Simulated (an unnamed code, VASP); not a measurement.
# Cu2O (Cuprite) in two plane-wave programs, part 2 of 3

One calculation is typed for both programs; each brings its own data sets. How far apart do they land? The cell is taken from a series of runs on this material, whose earlier steps may have relaxed, scaled, displaced or heated it; both programs get it as it stands.

VASP 6.6.1 and the unnamed code.

So far: The starting structure; the unnamed code: zone-centre phonons, LDA.

## 3. VASP: zone-centre phonons, LDA

Level of this step: LDA, no spin polarisation; plane waves and PAW (Cu, O) (VASP).

The same cell, functional (in two slightly different forms) and mesh now go to VASP, with its own data sets.

Lines of VASP's logs that name or quote its potential files are left out.

The input, INCAR:

```
SYSTEM = Cu2O
PREC = Accurate
ENCUT = 600
EDIFF = 1E-08
NELM = 120
ISMEAR = 0
SIGMA = 0.01
LREAL = .FALSE.
ALGO = Normal
GGA = CA
NBANDS = 34
LASPH = .TRUE.
LORBIT = 11
LWAVE = .FALSE.
LCHARG = .FALSE.
ISIF = 2
IBRION = 8
LEPSILON = .TRUE.
GGA_COMPAT = .FALSE.
EFERMI = MIDGAP
KPAR = 2
```

The input, POSCAR:

```
Cu2O
1.0
    4.2600000000      0.0000000000      0.0000000000
    0.0000000000      4.2600000000      0.0000000000
    0.0000000000      0.0000000000      4.2600000000
Cu O
4 2
Direct
    0.2500000000      0.2500000000      0.2500000000
    0.2500000000      0.7500000000      0.7500000000
    0.7500000000      0.7500000000      0.2500000000
    0.7500000000      0.2500000000      0.7500000000
    0.0000000000      0.0000000000      0.0000000000
    0.5000000000      0.5000000000      0.5000000000
```

The input, KPOINTS:

```
Automatic mesh
0
Gamma
4 4 4
0 0 0
```

The projector-augmented-wave data sets are Cu and O (LDA family, release 64).

Run with:

```bash
mpirun -np 2 vasp_std
```

The log of the run:

```text
[banner, memory and clock lines left out]
running    2 mpi-ranks, on    1 nodes
 distrk:  each k-point on    1 cores,    2 groups
 distr:  one band on    1 cores,    1 groups

 POSCAR found type information on POSCAR CuO
 POSCAR found :  2 types and       6 ions
 LDA part: xc-table for (Slater(with rela. corr.)+CA(PZ))
 , standard interpolation
 POSCAR, INCAR and KPOINTS ok, starting setup
 FFT: planning ... GRIDC
 FFT: planning ... GRID_SOFT
 FFT: planning ... GRID
 WAVECAR not read
 entering main loop
       N       E                     dE             d eps       ncg     rms          rms(c)
DAV:   1     0.562184080526E+03    0.56218E+03   -0.27863E+04   680   0.296E+03
DAV:   2     0.649569200409E+02   -0.49723E+03   -0.48344E+03   682   0.506E+02
DAV:   3    -0.310613573799E+02   -0.96018E+02   -0.92443E+02   970   0.244E+02
DAV:   4    -0.384844840339E+02   -0.74231E+01   -0.73061E+01  1048   0.719E+01
DAV:   5    -0.385802844349E+02   -0.95800E-01   -0.95522E-01   972   0.107E+01    0.185E+01
DAV:   6    -0.359758187868E+02    0.26045E+01   -0.63851E+01   904   0.155E+02    0.127E+01
DAV:   7    -0.324442283416E+02    0.35316E+01   -0.15592E+01   888   0.993E+01    0.323E+00
DAV:   8    -0.325382765666E+02   -0.94048E-01   -0.20654E+00   920   0.925E+00    0.157E+00
DAV:   9    -0.324973669444E+02    0.40910E-01   -0.11571E-01   944   0.486E+00    0.743E-01
DAV:  10    -0.324889980759E+02    0.83689E-02   -0.52532E-02   934   0.412E+00    0.276E-01
DAV:  11    -0.324875597255E+02    0.14384E-02   -0.76725E-03  1118   0.104E+00    0.583E-02
DAV:  12    -0.324875157710E+02    0.43954E-04   -0.79585E-04   920   0.308E-01    0.228E-02
DAV:  13    -0.324875238750E+02   -0.81040E-05   -0.14525E-04   890   0.194E-01    0.130E-02
DAV:  14    -0.324875209457E+02    0.29293E-05   -0.19933E-05   896   0.101E-01    0.339E-03
DAV:  15    -0.324875208765E+02    0.69231E-07   -0.14236E-06  1058   0.154E-02    0.206E-03
DAV:  16    -0.324875208289E+02    0.47601E-07   -0.19811E-07   846   0.325E-03    0.698E-04
DAV:  17    -0.324875208230E+02    0.59008E-08   -0.28558E-08   556   0.165E-03
   1 F= -.32487521E+02 E0= -.32487521E+02  d E =0.000000E+00
 Linear response reoptimize wavefunctions to high precision
DAV:   1    -0.324875208235E+02   -0.53205E-09   -0.24248E-08   788   0.122E-03
DAV:   2    -0.324875208238E+02   -0.31923E-09   -0.10911E-09   418   0.342E-04
DAV:   3    -0.324875208238E+02    0.31832E-10   -0.20493E-10   388   0.134E-04
 Linear response G [H, r] |phi>, progress :
  Direction:   1
       N       E                     dE             d eps       ncg     rms
RMM:   1    -0.154411306354E+03   -0.15441E+03   -0.42746E+02  1009   0.408E+02
RMM:   2    -0.154277552492E+03    0.13375E+00   -0.26991E+01   868   0.840E+01
RMM:   3    -0.158502515192E+03   -0.42250E+01   -0.20441E+01  1033   0.316E+01
RMM:   4    -0.159083877174E+03   -0.58136E+00   -0.19456E+00  1031   0.695E+00
RMM:   5    -0.159131518727E+03   -0.47642E-01   -0.23675E-01  1071   0.210E+00
RMM:   6    -0.159137809937E+03   -0.62912E-02   -0.31678E-02  1101   0.600E-01
RMM:   7    -0.159139056317E+03   -0.12464E-02   -0.54248E-03  1104   0.199E-01
RMM:   8    -0.159139210484E+03   -0.15417E-03   -0.81411E-04  1089   0.758E-02
RMM:   9    -0.159139250301E+03   -0.39817E-04   -0.28796E-04  1036   0.326E-02
RMM:  10    -0.159139256150E+03   -0.58495E-05   -0.18886E-04   993   0.187E-02
RMM:  11    -0.159139257687E+03   -0.15375E-05   -0.17623E-04   953   0.131E-02
RMM:  12    -0.159139257014E+03    0.67378E-06   -0.16408E-04   830   0.115E-02
RMM:  13    -0.159139255137E+03    0.18765E-05   -0.14477E-04   785   0.110E-02
RMM:  14    -0.159139257365E+03   -0.22277E-05   -0.16687E-04   774   0.113E-02
RMM:  15    -0.159139256294E+03    0.10713E-05   -0.15611E-04   789   0.114E-02
 Linear response G [H, r] |phi>, progress :
  Direction:   2
       N       E                     dE             d eps       ncg     rms
RMM:   1    -0.155471830401E+03   -0.15547E+03   -0.44310E+02  1036   0.409E+02
RMM:   2    -0.157354704048E+03   -0.18829E+01   -0.32411E+01   869   0.817E+01
RMM:   3    -0.160915343712E+03   -0.35606E+01   -0.19001E+01  1050   0.308E+01
RMM:   4    -0.161468317021E+03   -0.55297E+00   -0.14438E+00  1043   0.646E+00
RMM:   5    -0.161506405355E+03   -0.38088E-01   -0.17572E-01  1083   0.197E+00
RMM:   6    -0.161510956384E+03   -0.45510E-02   -0.24072E-02  1116   0.562E-01
RMM:   7    -0.161511924091E+03   -0.96771E-03   -0.37503E-03  1126   0.184E-01
RMM:   8    -0.161512044146E+03   -0.12005E-03   -0.43047E-04  1107   0.718E-02
RMM:   9    -0.161512071312E+03   -0.27166E-04    0.12925E-04  1047   0.317E-02
RMM:  10    -0.161512075796E+03   -0.44837E-05    0.23161E-04  1002   0.194E-02
RMM:  11    -0.161512082224E+03   -0.64285E-05    0.19584E-04   968   0.132E-02
RMM:  12    -0.161512076650E+03    0.55740E-05    0.25783E-04   851   0.126E-02
RMM:  13    -0.161512074553E+03    0.20969E-05    0.27932E-04   803   0.120E-02
[...]
RMM:  12    -0.259390351080E+01   -0.24171E-08   -0.35446E-07   728   0.728E-04
RMM:  13    -0.259390351879E+01   -0.79849E-08   -0.42892E-07   637   0.693E-04
RMM:  14    -0.259390351852E+01    0.26607E-09   -0.42388E-07   631   0.690E-04
RMM:  15    -0.259390351892E+01   -0.40134E-09   -0.42722E-07   630   0.682E-04
[...]
RMM:  12    -0.222187363136E+01    0.37670E-05    0.17821E-06  1957   0.118E-03    0.106E-04
RMM:  13    -0.222187968575E+01   -0.60544E-05    0.16425E-06  2052   0.948E-04    0.356E-05
RMM:  14    -0.222187892464E+01    0.76111E-06    0.16607E-06  1751   0.788E-04    0.264E-05
RMM:  15    -0.222187842172E+01    0.50292E-06    0.16228E-06  1442   0.754E-04    0.104E-05
RMM:  16    -0.222187818020E+01    0.24152E-06    0.16276E-06  1507   0.783E-04    0.268E-06
 change of polarisation eV/A/(eV/A) component  2 :    -0.197     4.324    -0.093
 dielectric tensor                  component  2 :    -0.462    11.122    -0.218
 Linear response to external field, progress :
  Direction:   3
       N       E                     dE             d eps       ncg     rms          rms(c)
RMM:   1    -0.124894358774E+01   -0.12489E+01   -0.75808E+00  1398   0.351E+01
RMM:   2    -0.206093383678E+01   -0.81199E+00    0.13577E+00  1581   0.701E+00    0.156E+00
RMM:   3    -0.213774355851E+01   -0.76810E-01    0.42463E-01  1579   0.373E+00    0.877E-01
RMM:   4    -0.221270185080E+01   -0.74958E-01   -0.41811E-02  1755   0.238E+00    0.106E-01
RMM:   5    -0.221699695770E+01   -0.42951E-02    0.41607E-03  1730   0.960E-01    0.709E-02
RMM:   6    -0.222015003125E+01   -0.31531E-02   -0.10062E-03  1649   0.464E-01    0.295E-02
RMM:   7    -0.222167789134E+01   -0.15279E-02   -0.38361E-04  1639   0.222E-01    0.890E-03
RMM:   8    -0.222182619627E+01   -0.14830E-03   -0.22820E-04  1928   0.904E-02    0.631E-03
RMM:   9    -0.222194162849E+01   -0.11543E-03   -0.26501E-05  1936   0.239E-02    0.187E-03
RMM:  10    -0.222185731412E+01    0.84314E-04   -0.42393E-06  1954   0.846E-03    0.124E-03
RMM:  11    -0.222187344601E+01   -0.16132E-04   -0.22623E-06  1969   0.269E-03    0.400E-04
RMM:  12    -0.222187103854E+01    0.24075E-05   -0.23102E-06  1998   0.128E-03    0.134E-04
RMM:  13    -0.222187471844E+01   -0.36799E-05   -0.25146E-06  1997   0.897E-04    0.555E-05
RMM:  14    -0.222187657164E+01   -0.18532E-05   -0.26087E-06  2089   0.837E-04    0.261E-05
RMM:  15    -0.222187676060E+01   -0.18897E-06   -0.25696E-06  1439   0.776E-04    0.132E-05
RMM:  16    -0.222187645768E+01    0.30292E-06   -0.25806E-06  1549   0.771E-04    0.496E-06
 change of polarisation eV/A/(eV/A) component  3 :    -0.068    -0.223     4.324
 dielectric tensor                  component  3 :    -0.158    -0.522    11.122
 Linear response DOF=           2
 Linear response progress:
  Degree of freedom:   1/  2
       N       E                     dE             d eps       ncg     rms          rms(c)
RMM:   1    -0.248598379105E+00   -0.24860E+00   -0.30420E-01  2482   0.694E+00
RMM:   2    -0.243534374677E+00    0.50640E-02   -0.94509E-03  2095   0.133E+00    0.152E-01
RMM:   3    -0.244339502188E+00   -0.80513E-03   -0.34841E-03  2466   0.370E-01    0.964E-02
RMM:   4    -0.244568479229E+00   -0.22898E-03   -0.42312E-04  2438   0.133E-01    0.121E-02
RMM:   5    -0.244539519508E+00    0.28960E-04   -0.28293E-06  2535   0.286E-02    0.626E-03
RMM:   6    -0.244548021386E+00   -0.85019E-05   -0.23872E-05  2577   0.737E-03    0.289E-03
RMM:   7    -0.244545433105E+00    0.25883E-05   -0.32580E-06  2201   0.478E-03    0.968E-04
RMM:   8    -0.244543976950E+00    0.14562E-05   -0.25882E-06  2206   0.324E-03    0.497E-04
RMM:   9    -0.244541087472E+00    0.28895E-05    0.66559E-07  2595   0.155E-03    0.151E-04
RMM:  10    -0.244540373136E+00    0.71434E-06    0.64066E-07  2558   0.551E-04    0.837E-05
RMM:  11    -0.244540078130E+00    0.29501E-06   -0.14582E-06  2474   0.330E-04    0.411E-05
RMM:  12    -0.244539675807E+00    0.40232E-06    0.51589E-07  2444   0.310E-04    0.142E-05
RMM:  13    -0.244539705727E+00   -0.29920E-07    0.17860E-07  2858   0.263E-04    0.688E-06
RMM:  14    -0.244539708891E+00   -0.31641E-08    0.15771E-07  2795   0.245E-04    0.310E-06
RMM:  15    -0.244539707179E+00    0.17121E-08    0.22616E-07  3136   0.243E-04    0.179E-06
RMM:  16    -0.244539705782E+00    0.13970E-08    0.20337E-07  3131   0.243E-04    0.740E-07
RMM:  17    -0.244539706336E+00   -0.55443E-09    0.18318E-07  2905   0.241E-04    0.282E-07
RMM:  18    -0.244539709918E+00   -0.35815E-08    0.14890E-07  2289   0.242E-04    0.443E-08
 first order change of Fermi-energy   0.35141E-04
 force on displaced ion       1 direction 1 :  -8.992  -7.371  -7.371
 Born effective charge ion    1 direction 1 :   0.915   0.404   0.404
 Linear response progress:
  Degree of freedom:   2/  2
       N       E                     dE             d eps       ncg     rms          rms(c)
RMM:   1    -0.373916308216E+00   -0.37392E+00    0.37516E-01  2914   0.486E+00
RMM:   2    -0.357435885657E+00    0.16480E-01   -0.23514E-02  1660   0.186E+00    0.141E-01
RMM:   3    -0.359520276757E+00   -0.20844E-02   -0.97867E-03  2040   0.616E-01    0.725E-02
RMM:   4    -0.360003638323E+00   -0.48336E-03   -0.10847E-03  1777   0.343E-01    0.822E-02
RMM:   5    -0.360641182194E+00   -0.63754E-03   -0.40853E-04  1779   0.198E-01    0.160E-02
RMM:   6    -0.360642112247E+00   -0.93005E-06   -0.16603E-04  2240   0.636E-02    0.754E-03
RMM:   7    -0.360601691408E+00    0.40421E-04   -0.81233E-06  2111   0.157E-02    0.560E-03
RMM:   8    -0.360601838849E+00   -0.14744E-06    0.11497E-07  2251   0.747E-03    0.949E-04
RMM:   9    -0.360597365241E+00    0.44736E-05   -0.56325E-09  2082   0.258E-03    0.389E-04
RMM:  10    -0.360594070122E+00    0.32951E-05    0.21747E-07  2265   0.153E-03    0.142E-04
RMM:  11    -0.360593429845E+00    0.64028E-06    0.64913E-07  2017   0.675E-04    0.124E-04
RMM:  12    -0.360594388576E+00   -0.95873E-06    0.60931E-07  2319   0.499E-04    0.204E-05
RMM:  13    -0.360594368417E+00    0.20159E-07    0.72751E-07  2400   0.324E-04    0.228E-05
RMM:  14    -0.360594299418E+00    0.68999E-07    0.42914E-07  2455   0.293E-04    0.645E-06
RMM:  15    -0.360594236875E+00    0.62543E-07    0.41850E-07  2589   0.288E-04    0.153E-06
RMM:  16    -0.360594234121E+00    0.27534E-08    0.40578E-07  2635   0.282E-04    0.633E-07
RMM:  17    -0.360594233293E+00    0.82859E-09    0.41121E-07  2313   0.280E-04    0.301E-07
RMM:  18    -0.360594233442E+00   -0.14946E-09    0.40949E-07  2195   0.282E-04    0.822E-08
 first order change of Fermi-energy   0.15070E-03
 force on displaced ion       5 direction 1 : -16.734   0.000   0.000
 Born effective charge ion    5 direction 1 :  -1.891   0.000   0.000
 Born effective charges drift removed
 Linear response finished
```

## A fault in the set-up: too coarse a k mesh for the dielectric tensor

The dielectric tensor of VASP's phonon run in step 3 comes from a 4×4×4 mesh. It converges far more slowly with the k mesh than the energy does, because the transitions with the least energy weigh most and often lie in a small part of the zone. VASP doesn't warn of that, so only denser meshes can show it.

The rerun has a denser mesh (without the modes, to save time). Changes to INCAR:

```diff
-IBRION = 8
```

KPOINTS:

```
Automatic mesh
0
Gamma
16 16 16
0 0 0
```

VASP rounds the bands to 40 for these ranks. Before and after:

| run | k mesh | ε∞ xx |
| --- | --- | --- |
| first run | 4×4×4 | 11.122 |
| the same again | 4×4×4 | 11.122 |
| test | 6×6×6 | 9.496 |
| test | 8×8×8 | 9.123 |
| test | 12×12×12 | 8.951 |
| rerun | 16×16×16 | 8.924 |

The last step of the series changes these results by at most 0.027 in ε∞, which is about how well the rerun is converged in this setting. The first run was on 2 MPI ranks of Intel Xeon Platinum 8259CL at 2.50GHz (Skylake/Cascade Lake), shared host. The new runs used another build of VASP 6.6.1, on 16 MPI ranks of AMD EPYC (Zen 4) in a virtual machine, shared host.

ε∞ xx goes from 11.122 to 8.924 (-19.8 %). These values supersede the first ones. Other numbers and conclusions above still rest on the first settings, and may be off too.

(Part 2 of 3 ends here.)

[Lines on the potential files, build, host, timing and source positions are cut from VASP's logs without a mark.]

[Logs are printed without paths, hosts, clocks, repeated set-up lines and the standing remarks that a program may print on its own settings, such as how far it seeks lower states.]

[Hosts, paths, dates, database ids (printed as entryN), source tags and the programs' standing remarks are cut or masked in the printed files.]

[VASP runs that did not converge can be left out without a line of their own.]
